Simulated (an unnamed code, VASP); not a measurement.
# CrTeS (2H-CrSTe monolayer) in two plane-wave programs, part 2 of 2

One calculation is typed for both programs; each brings its own data sets. How far apart do they land? The structure shown is the start of the unnamed-code relaxation below; VASP solves that cell, so the two are compared at the walk's first step.

VASP 6.6.1 and the unnamed code.

So far: Starting point; the unnamed code: relaxation, r2SCAN with D4.

**3. VASP: single point, r2SCAN with D4, start cell**

Level of this step: r2SCAN with D4, no spin polarisation; plane waves and PAW (Te, Cr_pv, S) (VASP).

The same cell, functional, mesh and smearing now go to VASP, with its own data sets.

Lines of VASP's logs that name or quote its potential files are left out.

INCAR

```
SYSTEM = CrTeS
PREC = Accurate
ENCUT = 440
EDIFF = 1E-06
NELM = 300
ISMEAR = -1
SIGMA = 0.05
LREAL = .FALSE.
ALGO = Normal
METAGGA = R2SCAN
IVDW = 13
VDW_S6 = 1
VDW_S8 = 0.6018749
VDW_A1 = 0.51559235
VDW_A2 = 5.77342911
LASPH = .TRUE.
NBANDS = 18
LORBIT = 11
LWAVE = .FALSE.
LCHARG = .FALSE.
ISIF = 2
LDIPOL = .TRUE.
IDIPOL = 3
DIPOL = 0.5 0.5 0.502
LVHAR = .TRUE.
GGA_COMPAT = .FALSE.
EFERMI = MIDGAP
NELMDL = -8
LMIXTAU = .TRUE.
KPAR = 2
AMIX = 0.1
BMIX = 1E-04
```

POSCAR

```
CrTeS
1.0
    3.3650000000      0.0000000000      0.0000000000
   -1.6825000000      2.9141750000      0.0000000000
    0.0000000000      0.0000000000     37.1736110000
Te Cr S
1 1 1
Direct
    0.3333334477      0.6666668954      0.4586586974
    0.0000001144      0.0000002287      0.5071801069
    0.3333334477      0.6666668954      0.5413413026
```

KPOINTS

```
Automatic mesh
0
Gamma
12 12 1
0 0 0
```

PAW data sets: Te, Cr_pv and S (PBE family, release 64).

Launch:

```sh
$ mpirun -np 2 vasp_std
```

Numbers of over 12 decimals in the logs are rounded to 6 here.

What it wrote:

```text
[banner, memory and clock lines left out]
running    2 mpi-ranks, on    1 nodes
 distrk:  each k-point on    1 cores,    2 groups
 distr:  one band on    1 cores,    1 groups

 POSCAR found type information on POSCAR TeCrS
 POSCAR found :  3 types and       3 ions
|                                                                             |
|               ----> ADVICE to this user running VASP <----                  |
|                                                                             |
|     You enforced a specific xc type in the INCAR file but a different       |
|     [... a line on the potential file left out ...]
|     I HOPE YOU KNOW WHAT YOU ARE DOING!                                     |
|                                                                             |

 LDA part: xc-table for (None), standard interpolation
 POSCAR, INCAR and KPOINTS ok, starting setup
 FFT: planning ... GRIDC
 FFT: planning ... GRID_SOFT
 FFT: planning ... GRID
 WAVECAR not read
 entering main loop
       N       E                     dE             d eps       ncg     rms          rms(c)
DAV:   1     0.100748594919E+03    0.10075E+03   -0.99896E+03   900   0.835E+02
DAV:   2    -0.440605217552E+02   -0.14481E+03   -0.14155E+03   926   0.221E+02
DAV:   3    -0.564792173918E+02   -0.12419E+02   -0.12341E+02   888   0.616E+01
DAV:   4    -0.567761762929E+02   -0.29696E+00   -0.29672E+00   944   0.104E+01
DAV:   5    -0.567862237160E+02   -0.10047E-01   -0.10046E-01  1108   0.163E+00
DAV:   6    -0.567863915862E+02   -0.16787E-03   -0.16786E-03  1028   0.195E-01
DAV:   7    -0.567863968492E+02   -0.52629E-05   -0.52627E-05  1088   0.294E-02
DAV:   8    -0.567863969991E+02   -0.14993E-06   -0.15021E-06   764   0.511E-03    0.191E+01
DAV:   9    -0.501227713999E+02    0.66636E+01   -0.99492E+00   776   0.269E+01    0.110E+01
DAV:  10    -0.490342038187E+02    0.10886E+01   -0.20917E+00   932   0.110E+01    0.882E+00
DAV:  11    -0.490287392655E+02    0.54646E-02   -0.16002E+00   790   0.908E+00    0.563E+00
DAV:  12    -0.489197621216E+02    0.10898E+00   -0.10080E+00   808   0.785E+00    0.259E+00
DAV:  13    -0.490539392483E+02   -0.13418E+00   -0.26423E-01   742   0.395E+00    0.210E+00
DAV:  14    -0.490788282165E+02   -0.24889E-01   -0.68258E-02   792   0.156E+00    0.154E+00
[...]
DAV:  20    -0.490737920112E+02   -0.35872E-02   -0.13249E-02   780   0.680E-01    0.181E-01
DAV:  21    -0.490737961089E+02   -0.40976E-05   -0.12965E-03   716   0.266E-01    0.813E-02
DAV:  22    -0.490737828479E+02    0.13261E-04   -0.62687E-05   690   0.627E-02    0.924E-02
DAV:  23    -0.490737476857E+02    0.35162E-04   -0.10691E-05   684   0.226E-02    0.838E-02
DAV:  24    -0.490737688229E+02   -0.21137E-04   -0.41733E-04   764   0.130E-01    0.129E-01
DAV:  25    -0.490738257594E+02   -0.56936E-04   -0.61115E-05   760   0.567E-02    0.110E-01
DAV:  26    -0.490738643873E+02   -0.38628E-04   -0.43209E-05   698   0.433E-02    0.540E-02
DAV:  27    -0.490738644545E+02   -0.67174E-07   -0.51735E-06   846   0.146E-02
   1 F= -.49424381E+02 E0= -.49417570E+02  d E =-.136234E-01
```

OUTCAR, selected parts (step 3):

```text
ion  position               nearest neighbor table
   1  0.333  0.667  0.459-   2 2.65   2 2.65   2 2.65   3 3.07
   2  0.000  0.000  0.507-   3 2.32   3 2.32   3 2.32   1 2.65   1 2.65   1 2.65
   3  0.333  0.667  0.541-   2 2.32   2 2.32   2 2.32   1 3.07

  LATTYP: Found a hexagonal cell.
 ALAT       =     3.3650000000
 C/A-ratio  =    11.0471355126

 Subroutine GETGRP returns: Found  6 space group operations
 (whereof  6 operations were pure point group operations)

The static configuration has the point symmetry C_3v.

 Found     19 irreducible k-points:

   k-points           NKPTS =     19   k-points in BZ     NKDIM =     19   number of bands    NBANDS=     18

   dimension x,y,z NGX =    24 NGY =   24 NGZ =  256
   dimension x,y,z NGXF=    48 NGYF=   48 NGZF=  512

   ENCUT  =  440.0 eV  32.34 Ry    5.69 a.u.   5.76  5.76 63.58*2*pi/ulx,y,z

   NELECT =      24.0000    total number of electrons

 k-points in reciprocal lattice and weights: Automatic mesh
   0.00000000  0.00000000  0.00000000       0.007
   0.08333333  0.00000000  0.00000000       0.042
   0.16666667  0.00000000  0.00000000       0.042
   0.25000000  0.00000000  0.00000000       0.042
   0.33333333  0.00000000  0.00000000       0.042
   0.41666667  0.00000000  0.00000000       0.042
   0.50000000  0.00000000  0.00000000       0.021
   0.08333333  0.08333333  0.00000000       0.042
   0.16666667  0.08333333  0.00000000       0.083
[...]
0.33333333  0.25000000  0.00000000       0.083
   0.33333333  0.33333333  0.00000000       0.014

 dipolmoment           0.000000      0.000000      0.075836 electrons x Angstroem

 average (electrostatic) potential at core
       1-102.8174       2 -85.0248       3 -97.6448

 E-fermi :  -2.8847

 k-point     1 :       0.0000    0.0000    0.0000
  band No.  band energies     occupation
    ...
      7      -6.0003      2.00000
      8      -6.0003      2.00000
      9      -5.5066      2.00000
     10      -4.1769      2.00000
     11      -4.1769      2.00000
     12      -2.7404      0.10562
     13      -0.8764      0.00000
     14      -0.8764      0.00000
     15       0.0480      0.00000
     16       0.0480      0.00000
    ...

 k-point     2 :       0.0833    0.0000    0.0000
  band No.  band energies     occupation
    ...
      7      -6.2360      2.00000
      8      -5.9841      2.00000
      9      -5.3946      2.00000
     10      -4.3110      2.00000
     11      -4.2415      2.00000
     12      -2.8040      0.33187
     13      -1.0572      0.00000
     14      -0.9068      0.00000
     15      -0.6078      0.00000
     16      -0.1224      0.00000
    ...

 k-point     3 :       0.1667    0.0000    0.0000
  band No.  band energies     occupation
    ...
      8      -5.9560      2.00000
      9      -5.3185      2.00000
     10      -4.7645      2.00000
     11      -4.3796      2.00000
     12      -3.0470      1.92508
     13      -1.7378      0.00000
     14      -1.2476      0.00000
     15      -1.1585      0.00000
     16      -0.3378      0.00000
     17       0.0920      0.00000
    ...

  DFT-D4 for vdW energy calculation

  Edisp (eV):   -0.35052

  Total      -1.99398    -1.99398    -0.34536     0.00000     0.00000    -0.00000
  in kB      -8.76389    -8.76388    -1.51790     0.00000     0.00000    -0.00000
  external pressure =       -6.35 kB  Pullay stress =        0.00 kB

  energy-cutoff  :      440.00
  volume of cell :      364.53
      direct lattice vectors                 reciprocal lattice vectors
     3.365000000  0.000000000  0.000000000     0.297176820  0.171575146  0.000000000
    -1.682500000  2.914175000  0.000000000     0.000000000  0.343150291  0.000000000
     0.000000000  0.000000000 37.173611000     0.000000000  0.000000000  0.026900803

 POSITION                                       TOTAL-FORCE (eV/Angst)
 -----------------------------------------------------------------------------------
      0.00000      1.94278     17.05000        -0.000000     -0.000000      0.292141
      0.00000      0.00000     18.85372         0.000000      0.000000     -0.472099
      0.00000      1.94278     20.12361         0.000000     -0.000000      0.179958
 -----------------------------------------------------------------------------------
    total drift:                                0.000000     -0.000973     -0.008250

  FREE ENERGIE OF THE ION-ELECTRON SYSTEM (eV)
  ---------------------------------------------------
  free  energy   TOTEN  =       -49.4243814746 eV

  energy  without entropy=      -49.4107580795  energy(sigma->0) =      -49.41756978

 vacuum level on the upper side and lower side of the slab         2.757         1.358

 total charge
# of ion       s       p       d       tot
------------------------------------------
    1        1.403   1.984   0.064   3.452
    2        0.464   6.293   4.198  10.956
    3        1.348   2.342   0.000   3.690
--------------------------------------------------
tot          3.215  10.620   4.262  18.097

[... 3 further parts left out ...]
```

This run has no spin polarisation, so a moment on Cr, if there is one, isn't seen.

**4. Differences**

Known differences besides the potentials themselves: VASP keeps PBE cores, the unnamed code makes them for the functional; the unnamed code cuts the interaction across the vacuum, VASP repeats the sheet with a dipole correction; the data sets hold 36 valence electrons in the unnamed code (on its default PAW (the set named soft_2) files) and 24 in VASP; the cutoff is 500 eV in the unnamed code and 440 eV in VASP. Total energies have different zeros and are not compared.

Forces (eV/Å; atoms numbered as in POSCAR):

```
atom       unnamed x, y, z          VASP x, y, z
 Te1   0.000, 0.000, 0.284   0.000, 0.000, 0.292
 Cr2  0.000, 0.000, -0.472  0.000, 0.000, -0.472
  S3   0.000, 0.000, 0.189   0.000, 0.000, 0.180
```

The forces differ by 4.0 meV/Å r.m.s., which is 2.1 % of the r.m.s. force of 0.195 eV/Å (both taken over all components). VASP's last cycles still show a density residual of 5e-03, so its state may not be settled. With vacuum in the cell, a pressure given here is an average over mostly empty space and none of the material.

**5. What came out**

- r.m.s. force difference (single point, r2SCAN with D4, start cell): 4 meV/Å

**Reading.** The r.m.s. force difference is 4 meV/Å (single point, r2SCAN with D4, start cell), within the 12 meV/Å picked in this series as the mark of a large difference. The data sets hold unlike numbers of valence electrons (36 in the unnamed code and 24 in VASP), so part of the differences comes from the potentials. VASP runs on this material, other cells of it included, that failed, at least at their first try: single point, r2SCAN (not converged). Such differences can come from data sets, numerical settings and the points named under the comparisons, not from the functional's error against experiment.

[Lines on the potential files, build, host, timing and source positions are cut from VASP's logs without a mark.]

[Logs are printed without paths, hosts, clocks, repeated set-up lines and the standing remarks that a program may print on its own settings, such as how far it seeks lower states.]

[Hosts, paths, dates, database ids (printed as entryN), source tags and the programs' standing remarks are cut or masked in the printed files.]
